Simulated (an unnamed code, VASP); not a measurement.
# Cross-check of SrLi2SnS4 between VASP and the unnamed code

Aim: how closely do two programs agree when they are given the same cell, functional and k mesh?

Calculated with the unnamed code; plane waves, with VASP 6.6.1 beside it; G0W0 gap at PBE.

### Step 1. Starting point

The structure is tetragonal, space group I-42m (No. 121). Conventional cell: a = 6.659 Å, b = 6.659 Å, c = 7.918 Å, α = 90.00°, β = 90.00°, γ = 90.00°. Nearest to Sn lie 4 S at 2.41 Å. Nearest to Sr lie 8 S at 3.07 to 3.25 Å. Nearest to S lie 1 Sn at 2.41 Å and 2 Li at 2.46 Å and 2 Sr at 3.07 to 3.25 Å. Nearest to Li lie 4 S at 2.46 Å. Farther neighbours and most contacts between anions are not listed.

### Step 2. VASP: G0W0 gap, PBE

Quasiparticle shifts depend on high empty states and on the cores, so they are the hardest test of two PAW sets.

Lines of VASP's logs that name or quote its potential files are left out.

INCAR

```
SYSTEM = SrLi2SnS4
PREC = Accurate
ENCUT = 300
ISMEAR = 0
SIGMA = 0.01
LREAL = .FALSE.
GGA = PE
NBANDS = 400
ALGO = EVGW0
NELMGW = 1
ENCUTGW = 100
NOMEGA = 48
PRECFOCK = Fast
NBANDSGW = 40
LWAVE = .TRUE.
LCHARG = .FALSE.
```

POSCAR

```
SrLi2SnS4
1.0
   -3.3295000000      3.3295000000      3.9590000000
    3.3295000000     -3.3295000000      3.9590000000
    3.3295000000      3.3295000000     -3.9590000000
Sn Sr S Li
1 1 4 2
Direct
    0.0000000000      0.0000000000      0.0000000000
    0.5000000000      0.5000000000      0.0000000000
    0.0350192820      0.0350192820      0.4186050150
    0.9649807180      0.3835857329      0.0000000000
    0.6164142671      0.6164142671      0.5813949850
    0.3835857329      0.9649807180      0.0000000000
    0.2500000000      0.7500000000      0.5000000000
    0.7500000000      0.2500000000      0.5000000000
```

KPOINTS

```
Automatic mesh
0
Gamma
4 4 4
0 0 0
```

Potentials, in the order of the species: Sn_d_GW, Sr_sv_GW, S_GW and Li_GW (PBE family, release 64).

Run with:

```console
> mpirun -np 8 vasp_std
```

Numbers of over 12 decimals in the logs are rounded to 6 here.

The program printed:

```text
[banner, memory and clock lines left out]
running    8 mpi-ranks, on    1 nodes
 distrk:  each k-point on    8 cores,    1 groups
 distr:  one band on    1 cores,    8 groups

 POSCAR found type information on POSCAR SnSrS Li
 POSCAR found :  4 types and       8 ions
|                                                                             |
|           W    W    AA    RRRRR   N    N  II  N    N   GGGG   !!!           |
|           W    W   A  A   R    R  NN   N  II  NN   N  G    G  !!!           |
|           W    W  A    A  R    R  N N  N  II  N N  N  G       !!!           |
|           W WW W  AAAAAA  RRRRR   N  N N  II  N  N N  G  GGG   !            |
|           WW  WW  A    A  R   R   N   NN  II  N   NN  G    G                |
|           W    W  A    A  R    R  N    N  II  N    N   GGGG   !!!           |
|                                                                             |
|     For optimal performance we recommend to set                             |
|       NCORE = 2 up to number-of-cores-per-socket                            |
|     NCORE specifies how many cores store one orbital (NPAR=cpu/NCORE).      |
|     This setting can greatly improve the performance of VASP for DFT.       |
|     The default, NCORE=1 might be grossly inefficient on modern             |
|     multi-core architectures or massively parallel machines. Do your [...]  |
|     Unfortunately you need to use the default for GW and RPA                |
|     calculations (for HF NCORE is supported but not extensively tested      |
|     yet).                                                                   |
|                                                                             |

|                                                                             |
|           W    W    AA    RRRRR   N    N  II  N    N   GGGG   !!!           |
|           W    W   A  A   R    R  NN   N  II  NN   N  G    G  !!!           |
|           W    W  A    A  R    R  N N  N  II  N N  N  G       !!!           |
|           W WW W  AAAAAA  RRRRR   N  N N  II  N  N N  G  GGG   !            |
|           WW  WW  A    A  R   R   N   NN  II  N   NN  G    G                |
|           W    W  A    A  R    R  N    N  II  N    N   GGGG   !!!           |
|                                                                             |
|     The default for ENCUTGWSOFT is different in this version of VASP.       |
|     please manually set ENCUTGWSOFT =100 in the INCAR file.                 |
|                                                                             |

 LDA part: xc-table for (Slater+PW92), standard interpolation
 found WAVECAR, reading the header
 POSCAR, INCAR and KPOINTS ok, starting setup
 FFT: planning ... GRIDC
 FFT: planning ... GRID_SOFT
 FFT: planning ... GRID
 reading WAVECAR
 the WAVECAR file was read successfully
 initial charge from wavefunction

 The Fermi energy was updated, please check that it is located mid-gap
 values below the HOMO (VB) or above the LUMO (CB) will cause erroneous energies
 E-fermi :   3.5889

 calculate exact exchange contribution
 the WAVEDER file was read successfully
energies w=
    0.000    0.000    1.049    0.000    2.093    0.000    3.130    0.000
    4.156    0.000    5.168    0.000    6.164    0.000    7.144    0.000
    8.105    0.000    9.050    0.000    9.978    0.000   10.890    0.000
   11.790    0.000   12.678    0.000   13.557    0.000   14.430    0.000
   15.300    0.000   16.170    0.000   17.044    0.000   17.924    0.000
   18.815    0.000   19.721    0.000   20.648    0.000   21.599    0.000
   22.581    0.000   23.601    0.000   24.665    0.000   25.783    0.000
   26.964    0.000   28.220    0.000   29.565    0.000   31.016    0.000
   32.594    0.000   34.322    0.000   36.234    0.000   38.368    0.000
   40.774    0.000   43.520    0.000   46.692    0.000   50.409    0.000
   54.837    0.000   60.209    0.000   66.876    0.000   75.373    0.000
   86.574    0.000  102.002    0.000  124.567    0.000  160.615    0.000
 responsefunction array rank=     424
 LDA part: xc-table for (Slater+PW92), standard interpolation

 allocating   6 responsefunctions rank=   424
 shmem allocating  48 responsefunctions rank=   424
 response function shared by NCSHMEM nodes    1
 Doing            6  frequencies on each core in blocks of           48
NQ=   1    0.0000    0.0000    0.0000,
|.........|.........|.........|.........|.........|.........|.........|.........
 performed       1616000 updates of chi_q(r,r)
 total number of BLAS operations       2017.09 Gflops
NQ=   2    0.2500    0.0000    0.0000,
|.........|.........|.........|.........|.........|.........|.........|.........
 performed       4608000 updates of chi_q(r,r)
 total number of BLAS operations       5808.65 Gflops
NQ=   3    0.5000    0.0000    0.0000,
|.........|.........|.........|.........|.........|.........|.........|.........
 performed       7056000 updates of chi_q(r,r)
 total number of BLAS operations       8787.38 Gflops
NQ=   4    0.2500    0.2500    0.0000,
|.........|.........|.........|.........|.........|.........|.........|.........
 performed       9792000 updates of chi_q(r,r)
 total number of BLAS operations      12219.76 Gflops
NQ=   5    0.5000    0.2500    0.0000,
|.........|.........|.........|.........|.........|.........|.........|.........
 performed      13040000 updates of chi_q(r,r)
 total number of BLAS operations      16253.42 Gflops
NQ=   6   -0.2500    0.2500    0.0000,
|.........|.........|.........|.........|.........|.........|.........|.........
 performed      15520000 updates of chi_q(r,r)
 total number of BLAS operations      19523.76 Gflops
NQ=   7    0.5000    0.5000    0.0000,
|.........|.........|.........|.........|.........|.........|.........|.........
 performed      17456000 updates of chi_q(r,r)
 total number of BLAS operations      21903.71 Gflops
NQ=   8    0.2500    0.2500    0.2500,
|.........|.........|.........|.........|.........|.........|.........|.........
 performed      19168000 updates of chi_q(r,r)
 total number of BLAS operations      24095.07 Gflops
NQ=   9   -0.2500    0.2500    0.2500,
|.........|.........|.........|.........|.........|.........|.........|.........
 performed      21648000 updates of chi_q(r,r)
 total number of BLAS operations      27253.62 Gflops
NQ=  10    0.5000    0.5000    0.2500,
|.........|.........|.........|.........|.........|.........|.........|.........
 performed      24128000 updates of chi_q(r,r)
 total number of BLAS operations      30364.85 Gflops
NQ=  11   -0.2500    0.5000    0.2500,
|.........|.........|.........|.........|.........|.........|.........|.........
 performed      27120000 updates of chi_q(r,r)
 total number of BLAS operations      34349.33 Gflops
NQ=  12   -0.2500   -0.2500    0.2500,
|.........|.........|.........|.........|.........|.........|.........|.........
 performed      29088000 updates of chi_q(r,r)
 total number of BLAS operations      36944.51 Gflops
NQ=  13    0.5000    0.5000    0.5000,
|.........|.........|.........|.........|.........|.........|.........|.........
 performed      30704000 updates of chi_q(r,r)
 total number of BLAS operations      39203.34 Gflops
 resolving degeneracies of screened two electron integrals

 calculate QP shifts <psi_nk| G(iteration)W_0 |psi_nk>: iteration 1
 writing wavefunctions
 entering main loop
```

Parts of OUTCAR (step 2):

```text
ion  position               nearest neighbor table
   1  0.000  0.000  0.000-   4 2.41   6 2.41   5 2.41   3 2.41
   2  0.500  0.500  0.000-
   3  0.035  0.035  0.419-   1 2.41   7 2.46   8 2.46
   4  0.965  0.384  0.000-   1 2.41   7 2.46   8 2.46
   5  0.616  0.616  0.581-   1 2.41   7 2.46   8 2.46
   6  0.384  0.965  0.000-   1 2.41   8 2.46   7 2.46
   7  0.250  0.750  0.500-   3 2.46   6 2.46   4 2.46   5 2.46
   8  0.750  0.250  0.500-   3 2.46   4 2.46   6 2.46   5 2.46

  LATTYP: Found a body centered tetragonal cell.
 ALAT       =     6.6590000000
 C/A-ratio  =     1.1890674275

 Subroutine GETGRP returns: Found  8 space group operations
 (whereof  8 operations were pure point group operations)

The static configuration has the point symmetry D_2d.

 Found     13 irreducible k-points:

   k-points           NKPTS =     13   k-points in BZ     NKDIM =     64   number of bands    NBANDS=    400

   dimension x,y,z NGX =    36 NGY =   36 NGZ =   36
   dimension x,y,z NGXF=    72 NGYF=   72 NGZF=   72

   ENCUT  =  300.0 eV  22.05 Ry    4.70 a.u.   8.69  8.69  8.69*2*pi/ulx,y,z

   NELECT =      50.0000    total number of electrons

  energy-cutoff  :      300.00
  volume of cell :      175.55
      direct lattice vectors                 reciprocal lattice vectors
    -3.329500000  3.329500000  3.959000000     0.000000000  0.150172699  0.126294519
     3.329500000 -3.329500000  3.959000000     0.150172699  0.000000000  0.126294519
     3.329500000  3.329500000 -3.959000000     0.150172699  0.150172699  0.000000000

 k-points in reciprocal lattice and weights: Automatic mesh
   0.00000000  0.00000000  0.00000000       0.016
   0.25000000  0.00000000  0.00000000       0.125
   0.50000000  0.00000000  0.00000000       0.062
   0.25000000  0.25000000  0.00000000       0.125
   0.50000000  0.25000000  0.00000000       0.250
  -0.25000000  0.25000000  0.00000000       0.062
   0.50000000  0.50000000  0.00000000       0.031
   0.25000000  0.25000000  0.25000000       0.031
  -0.25000000  0.25000000  0.25000000       0.062
   0.50000000  0.50000000  0.25000000       0.062
  -0.25000000  0.50000000  0.25000000       0.125
  -0.25000000 -0.25000000  0.25000000       0.031
   0.50000000  0.50000000  0.50000000       0.016

 E-fermi :   3.5889

 QP shifts <psi_nk| G(iteration)W_0 |psi_nk>: iteration 1
 for sc-GW calculations column KS-energies equals QP-energies in previous step
 and V_xc(KS)=  KS-energies - (<T + V_ion + V_H > + <T+V_H+V_ion>^1  + <V_x>^1)
 k-point   1 :       0.0000    0.0000    0.0000
  band No.  KS-energies  QP-energies   sigma(KS)   V_xc(KS)     V^pw_x(r,r')   Z            occupation Imag(sigma)
    ...
     22       1.4280       0.5457     -12.7236     -11.5455     -14.7743       0.7489       2.0000       0.1755
     23       1.8314       1.0712     -13.8409     -12.8290     -15.7897       0.7514       2.0000       0.1528
     24       1.9665       1.2288     -14.0294     -13.0502     -15.9244       0.7533       2.0000       0.1475
     25       1.9665       1.2288     -14.0294     -13.0502     -15.9244       0.7533       2.0000       0.1475
     26       4.8310       5.4682     -10.7317     -11.5478      -7.3708       0.7808       0.0000      -0.1327
     27       6.2465       6.7381      -8.3233      -8.9435      -4.7979       0.7926       0.0000      -0.1576
     28       6.9022       7.3572      -8.3686      -8.9489      -4.6907       0.7840       0.0000      -0.1781
     29       7.4104       8.0259      -8.7379      -9.5181      -4.9313       0.7889       0.0000      -0.1737
    ...

 k-point   2 :       0.2500    0.0000    0.0000
  band No.  KS-energies  QP-energies   sigma(KS)   V_xc(KS)     V^pw_x(r,r')   Z            occupation Imag(sigma)
    ...
     22       1.1907       0.3388     -13.1976     -12.0563     -15.3151       0.7464       2.0000       0.1793
     23       1.7004       0.8753     -13.4788     -12.3761     -15.5300       0.7483       2.0000       0.1649
     24       1.8533       1.0872     -13.9053     -12.8869     -15.8624       0.7522       2.0000       0.1536
     25       1.8906       1.1346     -13.8294     -12.8258     -15.7348       0.7532       2.0000       0.1500
     26       5.0487       5.7505     -11.1281     -12.0331      -7.7925       0.7755       0.0000      -0.1340
     27       6.3878       6.8998      -8.3368      -8.9842      -4.7198       0.7908       0.0000      -0.1633
     28       6.7923       7.2474      -8.0885      -8.6634      -4.4002       0.7917       0.0000      -0.1673
     29       7.1795       7.7871      -9.0343      -9.8058      -5.1926       0.7875       0.0000      -0.1750
    ...

 k-point   3 :       0.5000    0.0000    0.0000
  band No.  KS-energies  QP-energies   sigma(KS)   V_xc(KS)     V^pw_x(r,r')   Z            occupation Imag(sigma)
    ...
     22       1.0900       0.2260     -13.2741     -12.1087     -15.5422       0.7414       2.0000       0.1923
     23       1.4629       0.6734     -13.4678     -12.4134     -15.4537       0.7488       2.0000       0.1657
     24       1.6705       0.8821     -13.6211     -12.5692     -15.5941       0.7495       2.0000       0.1582
     25       1.8341       1.0319     -13.7361     -12.6666     -15.7804       0.7501       2.0000       0.1608
     26       5.1250       5.8486     -11.3180     -12.2557      -7.9759       0.7717       0.0000      -0.1340
     27       6.1117       6.6389      -8.7867      -9.4506      -5.1945       0.7941       0.0000      -0.1539
     28       7.1214       7.6151      -8.4980      -9.1241      -4.7461       0.7884       0.0000      -0.1753
     29       7.2800       7.8364      -8.5891      -9.2957      -4.7574       0.7874       0.0000      -0.1781
    ...

 k-point   4 :       0.2500    0.2500    0.0000
  band No.  KS-energies  QP-energies   sigma(KS)   V_xc(KS)     V^pw_x(r,r')   Z            occupation Imag(sigma)
    ...
     22       1.1255       0.2822     -13.3332     -12.1996     -15.4845       0.7439       2.0000       0.1830
     23       1.4807       0.6756     -13.6453     -12.5688     -15.7180       0.7478       2.0000       0.1682
     24       1.7544       0.9863     -13.8074     -12.7841     -15.7623       0.7507       2.0000       0.1552
     25       1.8924       1.0816     -13.7845     -12.7044     -15.8582       0.7507       2.0000       0.1618
     26       5.0332       5.7319     -10.8972     -11.7929      -7.5375       0.7802       0.0000      -0.1335
     27       6.5742       7.1866      -9.4596     -10.2399      -5.6947       0.7848       0.0000      -0.1678
     28       6.7873       7.3431      -8.2656      -8.9675      -4.4900       0.7918       0.0000      -0.1714
     29       7.1602       7.7495      -8.8447      -9.5938      -5.0055       0.7867       0.0000      -0.1770
    ...

[... 4 further parts left out ...]
```

### A fault in the set-up: too few frequencies

One setting of VASP's run of step 2 needs a second look, although the log doesn't warn of it: the frequency grid. With NOMEGA = 48 and the range left to VASP, the grid reaches 161 eV, and near 10 eV its points lie 0.91 eV apart. Unless CSHIFT is set, fewer frequencies also mean a wider broadening of the response, and a wide broadening shifts the quasiparticle levels.

The cure is more frequencies, with the end of the grid's dense part (OMEGAMAX) set by hand. CSHIFT is fixed as well, or the broadening would change with every grid. After a fresh ground state and empty bands, the GW step runs with these changes:

```diff
-NOMEGA = 48
+NOMEGA = 384
+MAXMEM = 1400
+OMEGAMAX = 30
+CSHIFT = 0.2
```

MAXMEM only caps each rank's memory. The series that tests it:

| run | NOMEGA | OMEGAMAX (eV) | CSHIFT (eV) | spacing near 10 eV (eV) | gap (eV) |
| --- | --- | --- | --- | --- | --- |
| first run | 48 | default | default | 0.91 | 3.889 |
| the same again | 48 | default | default | 0.91 | 3.889 |
| test | 192 | 30 | 0.4 | 0.29 | 3.865 |
| test | 192 | 30 | 0.2 | 0.29 | 3.854 |
| rerun | 384 | 30 | 0.2 | 0.14 | 3.856 |

Doubling the grid from 192 to 384 points moves the gap by 2 meV. Halving the broadening from 0.4 to 0.2 eV moves it by 11 meV. The rerun is thus converged in the frequency integration to about 0.02 eV. The first run was on 8 MPI ranks of Intel Xeon 6975P-C (Granite Rapids), shared host. The new runs used another build of VASP 6.6.1, on 16 MPI ranks of AMD EPYC (Zen 5) in a virtual machine, shared host.

The quasiparticle gap on this mesh is 3.86 eV, not 3.89 eV: the first grid put it 0.03 eV too high. The smallest direct gap goes from 3.92 to 3.89 eV. Anything else that rests on VASP's first quasiparticle levels still carries the first grid's error. The reruns keep the bands, response cutoff and k mesh of the first, so they say nothing about convergence in those.

(Continued in part 2 of 2.)

[Lines on the potential files, build, host, timing and source positions are cut from VASP's logs without a mark.]

[Logs are printed without paths, hosts, clocks, repeated set-up lines and the standing remarks that a program may print on its own settings, such as how far it seeks lower states.]

[Hosts, paths, dates, database ids (printed as entryN), source tags and the programs' standing remarks are cut or masked in the printed files.]
